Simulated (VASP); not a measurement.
The system is MgCdO.

```
Mg Cd O
1.0
     3.17212    0.00000    0.00000
     0.00000    3.17212    0.00000
     0.00000    0.00000    6.70394
Mg Cd O
1 1 1
Direct
  0.00000 0.00000 0.50000
  0.00000 0.00000 0.00000
  0.50000 0.50000 0.00000
```

Base run:

* Program: VASP 6.6.1
* Functional: PBE
* Potentials or basis: VASP PAW PBE potentials, release 64 (Mg_sv, Cd_sv_GW, O)
* Cutoff: 600 eV
* k mesh: 6 × 6 × 4
* Occupations: gaussian, width 0.1 eV
* Spin: collinear spin, ferromagnetic start
* Starting moments: [0.0, 0.0, 1.0] μB

Its results: band gap on the k mesh zero (filled and empty bands overlap); pressure -0.3 GPa; net moment 0.00 μB per cell.

Question: The run is repeated on the same cell with these changes: potentials or basis from VASP PAW PBE potentials, release 64 (Mg_sv, Cd_sv_GW, O) to VASP PAW PBE potentials, release 64 (Mg, Cd, O); cutoff from 600 eV to 520 eV; further incar settings from ALGO = Normal; EDIFF = 1e-06; NBANDS = 29 to ALGO = Normal; EDIFF = 1e-07; NBANDS = 21; valence electrons from 36 to 20. What comes out?

Answer: Band gap on the k mesh zero (filled and empty bands overlap); pressure 0.6 GPa; net moment 0.00 μB per cell.

Caveats: the cutoff is under 1.25 times the usual one of these potentials, so pressure, stress and relaxed cells hold a basis-set (Pulay) error (some runs).

Checking the settings:

There is a fault in the input of one of the VASP runs behind these results (MgCdO, PBE, 6×6×4 mesh, Mg_sv Cd_sv_GW). ENCUT = 600 eV leaves little margin over the default cutoff (ENMAX) of the Mg_sv potential. An incomplete basis shows most in the stress, where it acts as a false pressure (Pulay stress), and so also in a relaxed cell. The usual choice for stresses is about 1.3 times the largest ENMAX.

So the calculation was run again with this line in the INCAR, all else as before:

```
ENCUT = 650
```

|  | first run | second run |
| --- | --- | --- |
| pressure (GPa) | -0.33 | -0.25 |

Here the changes are small in absolute terms, which could only be known by checking.

Both runs used VASP 6.6.1, the later one in a build with local bug fixes that don't change this comparison. The second took 85 s on one core of an Intel Xeon 6975P-C, on a shared host.

The runs were launched with `mpirun -np 1 vasp_std > vasp.out`.
